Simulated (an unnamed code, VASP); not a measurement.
**CuNi (Cu-Ni stack, (100) layers): VASP beside the unnamed code**

Wanted: the spread between two codes on one cell, functional and k mesh. The cell is taken from a series of runs on this material, whose earlier steps may have relaxed, scaled, displaced or heated it; both programs get it as it stands. Other levels of theory on this material are compared in a session of their own.

Method: plane waves, with VASP 6.6.1 beside it; PBEsol, in the unnamed code.

## Step 1: The starting structure

The cell holds 2 atoms: 1 Cu and 1 Ni. Cell: a = 2.355 Å, b = 2.355 Å, c = 27.320 Å, α = 90.0°, β = 90.0°, γ = 90.0°. It derives from CuNi. Vacuum lies along c.

## Step 2: unnamed code: zone-centre phonons, PBEsol

The unnamed code runs on its default PAW (the set named soft_2) files.

Second derivatives magnify differences that forces hide, and they need a tight electronic threshold.

input.yaml reads:

```yaml
crystal:
  lattice:
    - [2.3554164117, 0.0, 0.0]
    - [0.0, 2.3554164117, 0.0]
    - [0.0, 0.0, 27.3200001408]
  atoms:
    - { symbol: Cu, position: [0.0, 0.0, 0.2004103912] }
    - { symbol: Ni, position: [0.5, 0.5, 0.2666467074], spin: 0.47 }
  periodic: [true, true, false]
kpoints:
  mp_grid: { grid: [6, 6, 1] }
hamiltonian:
  xc: pbesol
scf:
  occupations: { method: gaussian, width: 0.15 }
output:
  eigenvalues: true
  populations: true
magnetization:
  spin_polarized: true
phonons:
  method: dfpt
  qmesh: [2, 2, 1]
  temperatures: { t_max: 1000, t_step: 50 }
  qpath:
    path: [[0.0, 0.0, 0.0], [0.0, 0.5, 0.0], [0.5, 0.5, 0.0], [0.0, 0.0, 0.0]]
    npoints: 10
```

Started as:

```sh
dft run input.yaml --threads 4 --pin off --max-ram 16384MiB --backend cpu --events-out ev --progress --plain --runs-dir out
```

Numbers of over 12 decimals in the logs are rounded to 6 here.

The log of the run:

```text
Engine: dft, aarch64-unknown-linux-gnu
Pseudopotentials: kind: paw
Pseudopotential: Cu, paw, valence charge 19, recommended cutoff 420 eV (normal), Cu.paw
Pseudopotential: Ni, paw, valence charge 18, recommended cutoff 420 eV (normal), Ni.paw
Functional definition: PBEsol
  exchange = pbesol_x
  correlation = pbesol_c
Crystal: 2 atoms, lattice volume = 151.571 Å³
Basis set: ecut = 420 eV, 2927 PW (Γ), exchange–correlation on 32×32×384 points (8 copies of the dense FFT grid, shifted against one another)
Bands: 23, of which v1, the nominal top of the filled ones, is band 19 counted from 1 (18 counted from 0)
Symmetry: 8 space group operations
Space group: P4mm (ITA 99), of the structure as read, at distance tolerance 5.3e-5 Å
Magnetic group: BNS 99.163 (UNI 823), of the structure as read, at distance tolerance 5.3e-5 Å
k-points: 10 of 36
Non-local potential: Cu, projectors of the file, l = 0: 3, l = 1: 2, l = 2: 3, l = 3: 1
Non-local potential: Ni, projectors of the file, l = 0: 3, l = 1: 2, l = 2: 3, l = 3: 1
PAW form: soft (Blöchl's): semilocal exchange-correlation on the pseudo side does not see the compensation charge
PAW frozen core: Cu, regenerated for the run's functional, and the local potential with it (the file was generated under x = pbe(κ = 0.804, μ = 0.219515), c = pbe(β = 0.066725))
PAW frozen core: Ni, regenerated for the run's functional, and the local potential with it (the file was generated under x = pbe(κ = 0.804, μ = 0.219515), c = pbe(β = 0.066725))
PAW one-centre angular grid: Cu, 590 points (default); XC on 64 Gauss nodes
PAW one-centre angular grid: Ni, 590 points (default); XC on 64 Gauss nodes
Initial density: superposition of atomic densities (neutral atoms: chi_scale 0, normalization atom)
Starting moments: Σ|m| = 0.47 μB on 1 of 2 sites
Initial wavefunctions: pseudopotential atomic-orbital guess
Functional: x = pbesol(κ = 0.804, μ = 0.123457), c = pbesol(β = 0.046)
SCF 1 converged in 15 iterations: F = -12392.055701 eV  dr2 = 9.90e-11
  greatest PAW one-centre occupation: 1.001 electrons in one spin orbital (limit 2), on the Ni atom at site 1 (counted from 0), in its partial waves of l = 1
a single point of the input's cell can leave the moments in the input for a lower state (scf.lower_state_search): this run first made a single point of its cell. This run's own SCFs start from the density of the state that the single point found, with the moments in the input. The single point stayed on the moments in the input.
Initial density: read from a saved state, or passed on in memory by an earlier SCF of this step, an earlier step, the calling program or the single point that the run made first
Stability of the state it starts from, as read at its close in the collinear treatment: not read negative (Ritz values of 1 − χ₀K, real part plus size of imaginary part, from 0.86 to 0.96, by its mixing steps under the symmetry group of the SCF that read it); its run was given moments
Starting moments: Σ|m| = 0.47 μB on 1 of 2 sites; this step starts from the density that it was given
iter 1 solved again at ethr=1.82e-6 eV; its pass at ethr=3.10e-3 eV (dr2=6.74e-4 eV) is discarded
SCF iter   1: F=—  HF=-12392.055681 eV  |F-HF|=—  |Δ(HF+E_count)|=         —  Δρ=2.48e-6 (↑1.16e-6 ↓2.48e-6)  dr2=9.38e-9  dr2_m=3.78e-9  M=0.456 μB ∫|m|=0.553 μB  β_m=0.65  ethr=1.82e-6  ⟨swp⟩=5.2  Hψ=4996  notcnv=0
eigensolver tolerance schedule: the retry pair's looser diagonalisation over-reported the residual by 71850.94 of it (diagonalisation noise at an unbounded share of the residual, at the tolerance the schedule requests for it); recorded, not acted on — ethr = c·dr2/N_el stays at c = 1.0e-1
preconditioner: auto → LDOS  [metal: Δε(μ)=0.056 eV  Ē_g=7.528 eV  σ=0.150 eV  W_gap=0.20  n_scr=14 (ndim 8)  ℏωp=13.8 eV  f_vac=0.796  D(μ)=2.59/eV (n_scr^D=14)]
spin=Collinear: LDOS preconditioning applied to the charge; magnetization (m = ρ↑ − ρ↓) channel mixes plain (no charge-response kernel on spin).
SCF iter   2: F=—  HF=-12392.055701 eV  |F-HF|=—  |Δ(HF+E_count)|=   2.00e-5  Δρ=2.06e-6 (↑7.17e-7 ↓2.06e-6)  dr2=4.09e-9  dr2_m=2.36e-9  M=0.456 μB ∫|m|=0.553 μB  β_m=0.33  ethr=2.54e-11  ⟨swp⟩=6.3  Hψ=1845  notcnv=0
SCF iter   3: F=—  HF=-12392.055701 eV  |F-HF|=—  |Δ(HF+E_count)|=   8.59e-9  Δρ=1.08e-6 (↑4.07e-7 ↓1.08e-6)  dr2=1.54e-9  dr2_m=6.30e-10  M=0.456 μB ∫|m|=0.553 μB  β_m=0.52  ethr=1.11e-11  ⟨swp⟩=1.5  Hψ=492  notcnv=0
SCF iter   4: F=—  HF=-12392.055701 eV  |F-HF|=—  |Δ(HF+E_count)|=   3.60e-9  Δρ=6.08e-7 (↑2.39e-7 ↓6.08e-7)  dr2=6.80e-10  dr2_m=1.92e-10  M=0.456 μB ∫|m|=0.553 μB  β_m=0.56  ethr=4.17e-12  ⟨swp⟩=1.8  Hψ=596  notcnv=0
SCF iter   5: F=—  HF=-12392.055701 eV  |F-HF|=—  |Δ(HF+E_count)|=  8.93e-10  Δρ=4.45e-7 (↑1.79e-7 ↓4.45e-7)  dr2=3.81e-10  dr2_m=9.58e-11  M=0.456 μB ∫|m|=0.553 μB  β_m=0.43  ethr=1.84e-12  ⟨swp⟩=1.4  Hψ=516  notcnv=0
SCF iter   6: F=—  HF=-12392.055701 eV  |F-HF|=—  |Δ(HF+E_count)|=  1.47e-10  Δρ=3.39e-7 (↑1.25e-7 ↓3.39e-7)  dr2=2.28e-10  dr2_m=5.23e-11  M=0.456 μB ∫|m|=0.553 μB  β_m=0.36  ethr=1.03e-12  ⟨swp⟩=1.2  Hψ=473  notcnv=0
SCF iter   7: F=—  HF=-12392.055701 eV  |F-HF|=—  |Δ(HF+E_count)|=  7.28e-12  Δρ=3.46e-7 (↑1.25e-7 ↓3.46e-7)  dr2=2.20e-10  dr2_m=5.56e-11  M=0.456 μB ∫|m|=0.553 μB  β_m=0.31  ethr=1.00e-12  ⟨swp⟩=1.1  Hψ=475  notcnv=0
SCF iter   8: F=—  HF=-12392.055701 eV  |F-HF|=—  |Δ(HF+E_count)|=  5.44e-10  Δρ=6.95e-7 (↑2.67e-7 ↓6.95e-7)  dr2=5.85e-10  dr2_m=2.71e-10  M=0.456 μB ∫|m|=0.553 μB  β_m=0.66  ethr=1.00e-12  ⟨swp⟩=1.1  Hψ=463  notcnv=0  recentre
SCF iter   9: F=—  HF=-12392.055701 eV  |F-HF|=—  |Δ(HF+E_count)|=  1.82e-11  Δρ=1.16e-6 (↑5.67e-7 ↓1.16e-6)  dr2=1.18e-9  dr2_m=9.30e-10  M=0.456 μB ∫|m|=0.553 μB  β_m=0.38  ethr=1.00e-12  ⟨swp⟩=2.2  Hψ=596  notcnv=0
SCF iter  10: F=—  HF=-12392.055701 eV  |F-HF|=—  |Δ(HF+E_count)|=  5.93e-10  Δρ=5.42e-8 (↑5.37e-8 ↓5.42e-8)  dr2=1.23e-11  dr2_m=3.90e-13  M=0.456 μB ∫|m|=0.553 μB  β_m=0.69  ethr=1.00e-12  ⟨swp⟩=2.5  Hψ=633  notcnv=0
SCF iter  11: F=—  HF=-12392.055701 eV  |F-HF|=—  |Δ(HF+E_count)|=  6.37e-10  Δρ=5.12e-8 (↑4.21e-8 ↓5.12e-8)  dr2=7.47e-12  dr2_m=6.72e-13  M=0.456 μB ∫|m|=0.553 μB  β_m=0.63  ethr=1.00e-12  ⟨swp⟩=1.1  Hψ=465  notcnv=0
SCF iter  12: F=-12392.055701 eV  HF=-12392.055701 eV  |F-HF|=3.09e-11  |Δ(HF+E_count)|=  5.77e-10  Δρ=2.54e-8 (↑1.93e-8 ↓2.54e-8)  dr2=3.61e-12  dr2_m=1.13e-13  M=0.456 μB ∫|m|=0.553 μB  ethr=1.00e-12  ⟨swp⟩=9.6  Hψ=3142  notcnv=0
SCF 2 converged in 12 iterations: F = -12392.055701 eV  dr2 = 3.61e-12
phonons: the bands overlap, so this run is a metal and interpolates without the dipole-dipole term. If the crystal is really an insulator or semiconductor, its LO-TO splitting is missing
NSCF: frozen V_eff on 10 k-points
WARN: eigensolver did not converge (σ=↑ k=2): 1 band(s) unlocked after 2 eigensolves, warm-restarted (20 sweeps on the last) at ethr=1.98e-12 eV (storage-precision floor; scheduled 1.00e-12 eV) (lowest unlocked band 22, counted from 0; max residual 3.73e-5 eV among the unlocked bands, 3.73e-5 eV over every band; other slots of this pass that fall short are told together in one closing line; warning suppressed until the next SCF loop or pass starts)
WARN: eigensolver did not converge in 12 slots of this pass, the one above among them; of largest residual over every band (σ=↑ k=8): 1 band(s) unlocked (lowest unlocked band 22, counted from 0; max residual 9.75e-4 eV among the unlocked bands, 9.75e-4 eV over every band); of lowest unlocked band (σ=↑ k=2): band 22
NSCF: frozen V_eff on 16 k-points
DFPT response loops at q = (0, 0, 0) (fractional): preconditioner auto → none (partly filled bands, converged f_vac=0.796); β = 0.30; Anderson in place of MSR1
NSCF: frozen V_eff on 32 k-points
DFPT response loops at q = (0, -0.5, 0) (fractional): mixed as the last ones told, above
NSCF: frozen V_eff on 32 k-points
DFPT response loops at q = (-0.5, -0.5, 0) (fractional): mixed as the last ones told, above
SCF converged after 12 iterations
Magnetization: 0.4558 μB (18.7279 up, 18.2721 down)
Absolute magnetization: 0.5551 μB (∫|ρ↑−ρ↓|, with the PAW one-centre terms)
Spin contamination: 0.0094 ħ² per cell (⟨S²⟩ above its minimum at these occupations)
Per-site moments (μB) at R_I (Å): [(0.00557176, 0.971609), (0.488481, 0.971609)]
Free energy (F): -12392.055701 eV
Harris-Foulkes:  -12392.055701 eV  (|F-HF|=3.09e-11)
Internal energy: -12392.026527 eV  (E = F + TS)
E sigma→0 (E₀):  -12392.041114 eV
Entropy (-TS):   -0.029173 eV (-14.587 meV/atom)
Fermi energy:    -4.995368 eV
--- Per-component energies (eV) ---
  E_band       = -1458.916633
  E_kinetic    = 584.108430
  E_local      = -135197.024484  (includes V_loc(G=0)·N_el)
  E_nonlocal   = 1034.968354
  E_hartree    = 66662.056585
  E_xc         = -171.555537
  E_vxc        = -222.100027  (∫ρ·V_xc dr)
  E_paw        = -3226.791354  (= ΣΔE_a)
  E_vpaw       = -982.982930  (= ΣTr[D̂ρ^β])
  E_aug_tail   = 0.000759  (compensation charges beyond the density's cutoff)
  E_ewald      = 57921.807229
  E_core_change = 0.403491  (= ΣΔE_core)
  E_smearing   = -0.029173  (= −TS)
  E_closure    = -0.000000  (closes the sum)
  Σ components = -12392.055701   (vs F -12392.055701, Δ=0.00e0)
--- Band table (eV; the first three rows and the last of 20) ---
  k-point 0 ↑: bands = [... 15 lower, -6.4346, -6.4049, -5.5371, -5.5371, -5.2999, -4.3102, -0.3396, 0.0476]
  k-point 1 ↑: bands = [... 15 lower, -6.6465, -6.3308, -5.7171, -5.5511, -5.4808, -2.8592, 0.3866, 0.8183]
  k-point 2 ↑: bands = [... 15 lower, -6.8980, -6.0507, -5.9153, -5.4705, -4.3170, -0.2951, 1.8038, 2.6817]
  k-point 9 ↓: bands = [... 15 lower, -5.7838, -5.1474, -4.0402, 0.1627, 0.1627, 4.9741, 4.9741, 5.9332]
--- Phonons (Γ-DFPT): 4 representative perturbations + reference (Σ response iterations 38) ---
  ASR residual: 7.380e-5 → 0.000e0 eV/Å²; symmetrization residual: 2.804e-6 eV/Å²
  ASR residual per site (eV/Å²): 2.85e-5 7.38e-5
  Γ frequencies (cm⁻¹): 0.00 0.00 0.00 143.22 143.22 222.34
--- Phonons (arbitrary-q DFPT): 3 irreducible q on the 2×2×1 mesh ---
  q = [0.0000, 0.0000, 0.0000] (star 1, of the zone-centre solve; hermiticity 1.01e-6, symmetrization 4.42e-12): -0.00 -0.00 0.00 143.22 143.22 222.34
  q = [0.0000, -0.5000, 0.0000] (star 2, 6 solved perturbations in 96 linear systems a pass and spin channel, the states on 16 of 36 k-point pairs; hermiticity 3.87e-7, symmetrization 1.45e-13): 36.23 65.23 129.96 162.22 264.73 292.98
  q = [-0.5000, -0.5000, 0.0000] (star 1, 4 solved perturbations in 52 linear systems a pass and spin channel, the states on 16 of 36 k-point pairs; hermiticity 1.76e-7, symmetrization 2.30e-10): 148.78 195.79 226.27 226.27 284.74 284.74
  sum rule: each row above includes the acoustic sum rule's correction from the zone centre's row sums; it moved no ω² by more than (0.58 cm⁻¹)²
  mesh force constants: q→R imaginary residual 1.32e-17; ASR residual 7.380e-5 → 0.000e0 eV/Å²; symmetrization residual 3.553e-15 eV/Å²
  interpolated dispersion: 31 rows × 6 modes
  density of states and harmonic sums: on the 26×26×1 q-mesh, interpolated from the force constants of a 2×2×1 supercell (no non-analytic term)
  largest difference from the sums on the solved wave vectors: F 9.34e-2 eV, S 1.52e-4 and C_V 5.81e-5 eV/K
  zero-point energy: 0.063428 eV/cell   skipped modes (ω ≤ 0): 15, of them read as no rigid motion or as one in doubt: 12 (7.101e-2 modes/cell left out, lowest -28.28 cm⁻¹)   left out of the sums: 1.26e-2 of the cell's modes: C_V's classical limit lies that fraction below 3 k_B per atom; for a crystal, a wire or a layer, F and S can be off by more, and a phonons.interpolated_qmesh denser along its periods is the remedy for the sampling
--- Löwdin populations: 2 sites ---
  site symbol       q [e]    m [muB]
     0     Cu     18.7860     0.0044
     1     Ni     17.8678     0.4811
  spilling = 0.009356 (of n_electrons = 37.000000)
```

Run time: 80 s. Hardware: 4 threads of Arm Neoverse V1, shared host; peak memory 1.5 GiB.

Reading the cycles: dr2 is the Hartree energy of the density residual (eV), the measure of convergence; HF is the Harris–Foulkes estimate of the energy, which meets the free energy F at convergence.

[end of part 1 of 2]

[Lines on the potential files, build, host, timing and source positions are cut from VASP's logs without a mark.]

[Logs are printed without paths, hosts, clocks, repeated set-up lines and the standing remarks that a program may print on its own settings, such as how far it seeks lower states.]

[Hosts, paths, dates, database ids (printed as entryN), source tags and the programs' standing remarks are cut or masked in the printed files.]

[VASP runs that did not converge can be left out without a line of their own.]
